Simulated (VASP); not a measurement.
# YN (Fm-3m) in VASP: settings compared

Aim: see how the results for YN move with the level of theory and the settings. Levels: PBE, r2SCAN. Tasks: G0W0 quasiparticle levels, RPA correlation energy.

All numbers are computed with VASP 6.6.1; they aren't measurements. Logs are shortened: lines on timing, memory, paths and dates and some standing lists are left out, and cuts for length are marked.

### Step 1. The crystal as given

Symmetry: Fm-3m, No. 225, cubic system. The conventional cell has a = 4.877 Å, b = 4.877 Å, c = 4.877 Å, α = 90.00°, β = 90.00°, γ = 90.00°. Around Y (site symmetry m-3m) lie 6 N at 2.44 Å. Around N (site symmetry m-3m) lie 6 Y at 2.44 Å.

### Step 2. G0W0 quasiparticle levels, PBE

POSCAR

```
YN
1.0
    0.0000000000      2.4385000000      2.4385000000
    2.4385000000      0.0000000000      2.4385000000
    2.4385000000      2.4385000000      0.0000000000
Y N
1 1
Direct
    0.0000000000      0.0000000000      0.0000000000
    0.5000000000      0.5000000000      0.5000000000
```

INCAR.step1

```
PREC = Accurate
ENCUT = 450
EDIFF = 1E-8
ISMEAR = 0
SIGMA = 0.01
LREAL = F
LASPH = T
NELM = 60
ALGO = Normal
LWAVE = T
LCHARG = F
GGA = PE
```

INCAR.step2

```
PREC = Accurate
ENCUT = 450
EDIFF = 1E-8
ISMEAR = 0
SIGMA = 0.01
LREAL = F
LASPH = T
NELM = 1
ALGO = Exact
LWAVE = T
LCHARG = F
GGA = PE
NBANDS = 124
LOPTICS = T
ISTART = 1
```

INCAR.step3

```
PREC = Accurate
ENCUT = 450
EDIFF = 1E-8
ISMEAR = 0
SIGMA = 0.01
LREAL = F
LASPH = T
ALGO = EVGW0
LWAVE = F
LCHARG = F
GGA = PE
NELMGW = 1
NBANDS = 124
ENCUTGW = 260
NOMEGA = 48
PRECFOCK = Fast
ISTART = 1
NBANDSGW = 16
```

KPOINTS

```
regular mesh
0
Gamma
  3 3 3
```

Potentials or basis: VASP PAW PBE potentials, release 64 (Y_sv_GW, N_GW).

Run with:

```console
> cat potpaw_PBE.64/Y_sv_GW/POTCAR potpaw_PBE.64/N_GW/POTCAR > POTCAR
> cp INCAR.step1 INCAR
> mpirun -np 1 vasp_std > vasp.out
> cp INCAR.step2 INCAR
> mpirun -np 1 vasp_std > vasp.out
> cp INCAR.step3 INCAR
> mpirun -np 1 vasp_std > vasp.out
```

OUTCAR:

```text
PREC = Accurate
   ENCUT = 450
   EDIFF = 1E-8
   ISMEAR = 0
   LREAL = F
   LASPH = T
   GGA = PE
   NELMGW = 1
   ENCUTGW = 260
   PRECFOCK = Fast
   ISTART = 1

 Found      4 irreducible k-points:

 Following reciprocal coordinates:
            Coordinates               Weight
  0.000000  0.000000  0.000000      1.000000
  0.333333  0.000000  0.000000      8.000000
  0.333333  0.333333  0.000000      6.000000
 -0.333333  0.333333  0.000000     12.000000
   k-points           NKPTS =      4   k-points in BZ     NKDIM =     27   number of bands    NBANDS=    124
   number of dos      NEDOS =    301   number of ions     NIONS =      2
   total plane-waves  NPLWV =  13824
   dimension x,y,z NGX =    24 NGY =   24 NGZ =   24
   dimension x,y,z NGXF=    48 NGYF=   48 NGZF=   48
   ions per type =               1   1
   NGX,Y,Z   is equivalent  to a cutoff of  11.57, 11.57, 11.57 a.u.
   NGXF,Y,Z  is equivalent  to a cutoff of  23.14, 23.14, 23.14 a.u.
 SYSTEM =  unknown system
   PREC   = accura    normal or accurate (medium, high low for compatibility)
   ISTART =      1    job   : 0-new  1-cont  2-samecut
   ICHARG =      0    charge: 1-file 2-atom 10-const
   ISPIN  =      1    spin polarized calculation?
   LNONCOLLINEAR =      F non collinear calculations
   LSORBIT =      F    spin-orbit coupling
   LASPH  =      T    aspherical Exc in radial PAW
   ENCUT  =  450.0 eV  33.07 Ry    5.75 a.u.   5.96  5.96  5.96*2*pi/ulx,y,z
   NELM   =     60;   NELMIN=  2; NELMDL=  0     # of ELM steps
   EDIFF  = 0.1E-07   stopping-criterion for ELM
   LREAL  =      F    real-space projection
   EDIFFG = 0.1E-06   stopping-criterion for IOM
   NSW    =      0    number of steps for IOM
   IBRION =     -1    ionic relax: 0-MD 1-quasi-New 2-CG
   NFREE  =      0    steps in history (QN), initial steepest desc. (CG)
   ISIF   =      0    stress and relaxation
   ISYM   =      3    0-nonsym 1-usesym 2-fastsym
   POTIM  = 0.5000    time-step for ionic-motion
   TEBEG  =    0.0;   TEEND  =   0.0 temperature during run
   PSTRESS=    0.0 pullay stress
   NELECT =      16.0000    total number of electrons
   NUPDOWN=      -1.0000    fix difference up-down
   EMIN   =  10.00;   EMAX   =-10.00  energy-range for DOS
   EFERMI =   0.00;   METHOD = LEGACY
   ISMEAR =     0;   SIGMA  =   0.01  broadening in eV -4-tet -1-fermi 0-gaus
   EFERMI_NEDOS =   21; number of points for ismear=-14 and -15
   IALGO  =     38    algorithm
   IMIX   =      4    mixing-type and parameters
     AMIX     =   0.40;   BMIX     =  1.00
     AMIX_MAG =   1.60;   BMIX_MAG =  1.00
  volume/ion in A,a.u.               =      14.50        97.85
  Fermi-wavevector in a.u.,A,eV,Ry     =   1.342710  2.537353 24.529520  1.802869
  Thomas-Fermi vector in A             =   2.470842
   LORBIT       =      0    0 simple, 1 ext, 2 COOP (PROOUT), +10 PAW based schemes
   GGA     = PE    functional components
   LHFCALC =     T    Hartree Fock is set to
   PRECFOCK=fast      Normal, Fast or Accurate (Low or Medium for compatibility)
   ENCUT4O =  -1.0   cutoff for four orbital integrals eV
   NKREDX  =     1    reduce k-point grid by
   NKREDY  =     1    reduce k-point grid by
   NKREDZ  =     1    reduce k-point grid by
   AEXX    =    1.0000 exact exchange contribution
   HFSCREEN=    0.0000 screening length (either q_TF or 0.3 A-1)
   HFSCREENC=   0.0000 screening length for correlation (either q_TF or 0.3 A-1)
   ENCUTFOCK=  -1.0 apply spherical cutoff to Coloumb kernel
   IVDW    =     0    specifies the selected vdW correction
   LEPSILON=     F    determine dielectric tensor
   LRPA    =     F    only Hartree local field effects (RPA)
   LRPAFORCE           =     F    calculate RPA forces
   ENCUTGW             = 260.0    cutoff for response function in eV
   ENCUTGWSOFT         = 208.0    soft cutoff for Coulomb kernel in GW response function in eV
   ENCUTLF             =  -1.0    cutoff for local field effects
   NELMGW              =     1    number of iterations in solving QP/BSE equation
   NELMHF              =     1    number of iterations in the inner HF iteration
   NKREDLFX            =     1    NKREDLFY  =   1   NKREDLFZ  =   1
 non-spin polarized calculation
 Gauss-broadening in eV      SIGMA  =   0.01
  energy-cutoff  :      450.00
  volume of cell :       29.00
 maximum number of plane-waves:       634
  NGX = 14; NGY = 14; NGZ = 14
   NGX = 11   NGY = 11   NGZ = 11
 maximum number of plane-waves:       283

 QP shifts <psi_nk| G(iteration)W_0 |psi_nk>: iteration 1
 for sc-GW calculations column KS-energies equals QP-energies in previous step
 and V_xc(KS)=  KS-energies - (<T + V_ion + V_H > + <T+V_H+V_ion>^1  + <V_x>^1)

 k-point   1 :       0.0000    0.0000    0.0000
  band No.  KS-energies  QP-energies   sigma(KS)   V_xc(KS)     V^pw_x(r,r')   Z            occupation Imag(sigma)

      1     -33.1403     -34.1770     -20.9075     -19.2364     -31.8877       0.6204       2.0000       1.4506
      2     -12.7957     -14.1927     -20.1571     -18.2226     -25.4885       0.7222       2.0000       0.5557
      3     -12.7957     -14.1927     -20.1571     -18.2226     -25.4885       0.7222       2.0000       0.5557
      4     -12.7957     -14.1927     -20.1571     -18.2226     -25.4885       0.7222       2.0000       0.5557
      5      -5.0720      -6.0124     -17.3362     -15.8803     -25.0804       0.6459       2.0000       1.1880
      6       7.8537       7.5365     -16.9400     -16.5049     -20.0026       0.7290       2.0000       0.2582
      7       7.8537       7.5365     -16.9400     -16.5049     -20.0026       0.7290       2.0000       0.2582
      8       7.8537       7.5365     -16.9400     -16.5049     -20.0026       0.7290       2.0000       0.2582
      9      10.8105      11.2648     -11.7182     -12.3052      -6.4931       0.7740       0.0000      -0.2525
     10      10.8105      11.2648     -11.7182     -12.3052      -6.4931       0.7740       0.0000      -0.2525
     11      10.8105      11.2648     -11.7182     -12.3052      -6.4931       0.7740       0.0000      -0.2525
     12      11.9885      12.2320     -11.6514     -11.9661      -6.7181       0.7737       0.0000      -0.2450
     13      12.8113      13.4398     -13.0735     -13.8824      -7.9722       0.7771       0.0000      -0.2391
     14      12.8113      13.4398     -13.0735     -13.8824      -7.9722       0.7771       0.0000      -0.2391
     15      18.5421      18.4568      -8.2512      -8.1455      -2.3117       0.8073       0.0000      -0.6959
     16      31.1484      32.4303     -12.4786     -14.1054      -5.5387       0.7880       0.0000      -1.2767

 k-point   2 :       0.3333    0.0000    0.0000
  band No.  KS-energies  QP-energies   sigma(KS)   V_xc(KS)     V^pw_x(r,r')   Z            occupation Imag(sigma)

      1     -33.0482     -34.0909     -20.9819     -19.3143     -31.9280       0.6252       2.0000       1.4493
      2     -13.6801     -14.9882     -19.2909     -17.4476     -25.2607       0.7097       2.0000       0.8111
      3     -12.8603     -14.2587     -20.1012     -18.1648     -25.4267       0.7221       2.0000       0.5439
      4     -12.8603     -14.2587     -20.1012     -18.1648     -25.4267       0.7221       2.0000       0.5439
      5      -3.7379      -4.7393     -18.5012     -17.0622     -25.6066       0.6959       2.0000       1.0741
      6       4.4756       3.9527     -14.2225     -13.5029     -17.6055       0.7267       2.0000       0.3802
      7       5.9416       5.5573     -15.6420     -15.1091     -18.8774       0.7211       2.0000       0.3047
      8       5.9416       5.5573     -15.6420     -15.1091     -18.8774       0.7211       2.0000       0.3047
      9      11.9935      12.3717     -12.0949     -12.5896      -6.9706       0.7645       0.0000      -0.2818
     10      12.9997      13.6022     -12.6336     -13.4313      -6.9128       0.7552       0.0000      -0.3323
     11      12.9997      13.6022     -12.6336     -13.4313      -6.9128       0.7552       0.0000      -0.3323
     12      15.0480      15.4391     -12.7907     -13.3058      -7.3804       0.7593       0.0000      -0.3775
     13      16.5106      17.3528     -14.8913     -16.0242      -9.0516       0.7434       0.0000      -0.3823
     14      16.5106      17.3528     -14.8913     -16.0242      -9.0516       0.7434       0.0000      -0.3823
     15      21.7567      22.3043     -11.6641     -12.3662      -5.0945       0.7799       0.0000      -0.8769
     16      23.8627      24.3346     -10.9033     -11.4881      -4.5627       0.8069       0.0000      -0.8310

 k-point   3 :       0.3333    0.3333    0.0000
  band No.  KS-energies  QP-energies   sigma(KS)   V_xc(KS)     V^pw_x(r,r')   Z            occupation Imag(sigma)

      1     -33.0191     -34.0650     -21.0083     -19.3409     -31.9419       0.6272       2.0000       1.4559
      2     -13.5139     -14.8783     -19.4786     -17.5638     -25.2122       0.7126       2.0000       0.7238
      3     -13.0458     -14.4351     -19.9497     -18.0101     -25.3779       0.7162       2.0000       0.5954
      4     -13.0458     -14.4351     -19.9497     -18.0101     -25.3779       0.7162       2.0000       0.5954
      5      -4.3725      -5.3322     -18.0114     -16.5809     -25.4921       0.6709       2.0000       1.1387
      6       5.3481       4.8363     -15.3370     -14.6266     -18.8404       0.7204       2.0000       0.3388
      7       7.3371       6.9660     -16.5027     -15.9939     -19.5764       0.7294       2.0000       0.2624
      8       7.3371       6.9660     -16.5027     -15.9939     -19.5764       0.7294       2.0000       0.2624
      9       8.3778       8.5867     -10.7816     -11.0499      -6.1330       0.7786       0.0000      -0.2130
     10      14.0359      14.7792     -13.5434     -14.5076      -8.1815       0.7710       0.0000      -0.2688
     11      14.0810      14.5741     -12.6645     -13.3093      -7.2621       0.7648       0.0000      -0.2960
     12      14.7523      15.5052     -13.5563     -14.5711      -7.4299       0.7419       0.0000      -0.4301
     13      14.7523      15.5052     -13.5563     -14.5711      -7.4299       0.7419       0.0000      -0.4301
     14      18.1951      18.9686     -14.5515     -15.5993      -8.1307       0.7381       0.0000      -0.6032
     15      22.4395      22.9401     -11.3818     -12.0201      -5.1258       0.7843       0.0000      -0.6612
     16      24.3138      24.7768     -11.0351     -11.6246      -4.5165       0.7855       0.0000      -0.8424

 k-point   4 :      -0.3333    0.3333    0.0000
  band No.  KS-energies  QP-energies   sigma(KS)   V_xc(KS)     V^pw_x(r,r')   Z            occupation Imag(sigma)

      1     -32.9879     -34.0365     -21.0334     -19.3688     -31.9563       0.6300       2.0000       1.4561
      2     -13.5386     -14.8749     -19.4463     -17.5697     -25.2671       0.7121       2.0000       0.7512
      3     -13.4134     -14.8054     -19.6157     -17.6667     -25.2020       0.7142       2.0000       0.6756
      4     -12.9876     -14.3808     -19.9965     -18.0557     -25.3788       0.7179       2.0000       0.5683
      5      -3.9481      -4.9160     -18.3661     -16.9502     -25.6596       0.6836       2.0000       1.1031
      6       5.0113       4.5147     -14.6332     -13.9479     -17.9221       0.7247       2.0000       0.3424
      7       6.1095       5.7177     -15.9477     -15.4048     -19.2422       0.7218       2.0000       0.3034
      8       6.1843       5.6970     -15.3935     -14.7260     -18.4953       0.7301       2.0000       0.2818
      9      11.3309      11.7357     -12.4697     -13.0003      -7.5121       0.7629       0.0000      -0.2579
     10      13.3489      13.9211     -13.4101     -14.1796      -7.9779       0.7437       0.0000      -0.3302
     11      14.1590      14.8258     -12.8221     -13.7132      -6.7830       0.7482       0.0000      -0.3946
     12      15.3306      16.0863     -13.9936     -14.9964      -8.2873       0.7536       0.0000      -0.3295
     13      17.3265      18.2676     -15.3281     -16.6048      -9.1847       0.7371       0.0000      -0.4453
     14      20.1011      20.5942     -11.9170     -12.5574      -5.7358       0.7699       0.0000      -0.5787
     15      20.7814      21.4067     -12.3483     -13.1565      -5.7811       0.7736       0.0000      -0.8238
     16      20.8203      21.4366     -12.6610     -13.4698      -6.0424       0.7621       0.0000      -0.7794
```

Run time: 2.4 min. Hardware: 1 thread of AMD EPYC, shared host; peak memory 0.26 GiB.

The run converged, but some of its settings lie outside the range that counts as converged, so its numbers aren't taken as properties of the crystal.

Results:

| Item | Value |
| --- | --- |
| Band gap on the k mesh, mean-field level | 0.52 eV, indirect (least direct gap 1.04 eV) |
| Quasiparticle gap | 1.05 eV |
| Least direct quasiparticle gap | 1.62 eV |

Caveat: the k mesh is coarse (spacing up to 0.74 Å⁻¹), so the values aren't converged; screening cutoff and mesh are small and nothing is extrapolated, so the quasiparticle values aren't converged; an odd mesh through Γ misses points on the zone boundary, where band edges often lie.

### Step 3. RPA correlation energy, PBE (volume scaled by 0.96)

POSCAR

```
YN
1.0
    0.0000000000      2.4055432573      2.4055432573
    2.4055432573      0.0000000000      2.4055432573
    2.4055432573      2.4055432573      0.0000000000
Y N
1 1
Direct
    0.0000000000      0.0000000000      0.0000000000
    0.5000000000      0.5000000000      0.5000000000
```

INCAR.step1

```
ALGO = Fast
EDIFF = 1E-8
ENCUT = 400
GGA = PE
ISMEAR = 0
LASPH = True
LCHARG = False
LREAL = False
LWAVE = True
NELM = 100
PREC = Accurate
SIGMA = 0.05
```

INCAR.step2

```
AEXX = 1.0
AGGAC = 0.0
ALDAC = 0.0
ALGO = EIGENVAL
EDIFF = 1E-8
ENCUT = 400
GGA = PE
ISMEAR = 0
ISTART = 1
LASPH = True
LCHARG = False
LHFCALC = True
LREAL = False
LWAVE = False
NELM = 1
PREC = Accurate
PRECFOCK = Fast
SIGMA = 0.05
```

INCAR.step3

```
ALGO = Exact
EDIFF = 1E-8
ENCUT = 400
GGA = PE
ISMEAR = 0
ISTART = 1
LASPH = True
LCHARG = False
LOPTICS = True
LREAL = False
LWAVE = True
NBANDS = 531
NELM = 1
PREC = Accurate
SIGMA = 0.05
```

INCAR.step4

```
ALGO = ACFDT
EDIFF = 1E-8
ENCUT = 400
ENCUTGW = 200
GGA = PE
ISMEAR = 0
ISTART = 1
LASPH = True
LCHARG = False
LREAL = False
LWAVE = False
NBANDS = 531
NELM = 100
NOMEGA = 12
PREC = Accurate
PRECFOCK = Fast
SIGMA = 0.05
```

KPOINTS

```
k-points
0
Gamma
  5 5 5
```

Potentials or basis: VASP PAW PBE potentials, release 64 (Y_sv_GW, N_GW).

Run with:

```console
> cat potpaw_PBE.64/Y_sv_GW/POTCAR potpaw_PBE.64/N_GW/POTCAR > POTCAR
> cp INCAR.step1 INCAR
> mpirun -np 1 vasp_std > vasp.out
> cp INCAR.step2 INCAR
> mpirun -np 1 vasp_std > vasp.out
> cp INCAR.step3 INCAR
> mpirun -np 1 vasp_std > vasp.out
> cp INCAR.step4 INCAR
> mpirun -np 1 vasp_std > vasp.out
```

OUTCAR:

```text
EDIFF = 1E-8
   ENCUT = 400
   ENCUTGW = 200
   GGA = PE
   ISMEAR = 0
   ISTART = 1
   LASPH = True
   LREAL = False
   NELM = 100
   PREC = Accurate
   PRECFOCK = Fast

 ion  position               nearest neighbor table
   1  0.000  0.000  0.000-
   2  0.500  0.500  0.500-

  LATTYP: Found a face centered cubic cell.
 ALAT       =     4.8110865146

  Lattice vectors:

 A1 = (   0.0000000000,   2.4055432573,   2.4055432573)
 A2 = (   2.4055432573,   0.0000000000,   2.4055432573)
 A3 = (   2.4055432573,   2.4055432573,   0.0000000000)

Analysis of symmetry for initial positions (statically):
=====================================================================
 Subroutine PRICEL returns:
 Original cell was already a primitive cell.

 Routine SETGRP: Setting up the symmetry group for a
 face centered cubic supercell.

 Subroutine GETGRP returns: Found 48 space group operations
 (whereof 48 operations were pure point group operations)
 out of a pool of 48 trial point group operations.

The static configuration has the point symmetry O_h .
[... 108 lines left out ...]
   PSTRESS=    0.0 pullay stress
   NELECT =      16.0000    total number of electrons
   NUPDOWN=      -1.0000    fix difference up-down
   EMIN   =  10.00;   EMAX   =-10.00  energy-range for DOS
   EFERMI =   0.00;   METHOD = LEGACY
   ISMEAR =     0;   SIGMA  =   0.05  broadening in eV -4-tet -1-fermi 0-gaus
   EFERMI_NEDOS =   21; number of points for ismear=-14 and -15
   IALGO  =     38    algorithm
   IMIX   =      4    mixing-type and parameters
     AMIX     =   0.40;   BMIX     =  1.00
     AMIX_MAG =   1.60;   BMIX_MAG =  1.00
  volume/ion in A,a.u.               =      13.92        93.94
  Fermi-wavevector in a.u.,A,eV,Ry     =   1.361105  2.572116 25.206249  1.852607
  Thomas-Fermi vector in A             =   2.487710
   LORBIT       =      0    0 simple, 1 ext, 2 COOP (PROOUT), +10 PAW based schemes
   GGA     = PE    functional components
   LHFCALC =     T    Hartree Fock is set to
   PRECFOCK=fast      Normal, Fast or Accurate (Low or Medium for compatibility)
   ENCUT4O =  -1.0   cutoff for four orbital integrals eV
   NKREDX  =     1    reduce k-point grid by
   NKREDY  =     1    reduce k-point grid by
   NKREDZ  =     1    reduce k-point grid by
   AEXX    =    1.0000 exact exchange contribution
   HFSCREEN=    0.0000 screening length (either q_TF or 0.3 A-1)
   HFSCREENC=   0.0000 screening length for correlation (either q_TF or 0.3 A-1)
   ENCUTFOCK=  -1.0 apply spherical cutoff to Coloumb kernel
   IVDW    =     0    specifies the selected vdW correction
   LEPSILON=     F    determine dielectric tensor
   LRPA    =     F    only Hartree local field effects (RPA)
   LRPAFORCE           =     F    calculate RPA forces
   ENCUTGW             = 200.0    cutoff for response function in eV
   ENCUTGWSOFT         = 160.0    soft cutoff for Coulomb kernel in GW response function in eV
   ENCUTLF             =  -1.0    cutoff for local field effects
   NELMGW              =     1    number of iterations in solving QP/BSE equation
   NELMHF              =     1    number of iterations in the inner HF iteration
   NKREDLFX            =     1    NKREDLFY  =   1   NKREDLFZ  =   1
 non-spin polarized calculation
 Gauss-broadening in eV      SIGMA  =   0.05
  energy-cutoff  :      400.00
  volume of cell :       27.84
 maximum number of plane-waves:       531
 NGX is ok and might be reduce to    24
  NGX = 14; NGY = 14; NGZ = 14
   NGX = 11   NGY = 11   NGZ = 11
 maximum number of plane-waves:       185

      cutoff energy     smooth cutoff   RPA   correlation   Hartree contr. to MP2
---------------------------------------------------------------------------------
            200.000           160.000      -22.7549060158      -38.2400075397
            190.476           152.381      -22.5127075228      -37.9596444684
            181.406           145.125      -22.2575173074      -37.6614526396
            172.768           138.214      -21.9922432389      -37.3483189401
            164.541           131.632      -21.7164132246      -37.0188518780
            156.705           125.364      -21.4284114919      -36.6704959048
            149.243           119.394      -21.1326561584      -36.3079116050
            142.136           113.709      -20.8240639882      -35.9238039291
  linear regression
  converged value                          -25.6102581261      -41.6781426722
```

Wall time 11 min (1 thread of Intel Xeon Platinum 8559C (Emerald Rapids), shared host); peak memory 0.77 GiB.

The run converged, but a check on its numbers failed (symmetry, net force, bounds or a known fault of this set-up), so they aren't taken as properties of the crystal.

Caveat: the k mesh is coarse (spacing up to 0.45 Å⁻¹), so the values aren't converged; the cutoff lies under the usual one of these potentials, so the numbers hold a large basis-set error; an odd mesh through Γ misses points on the zone boundary, where band edges often lie.

[end of part 1 of 2]
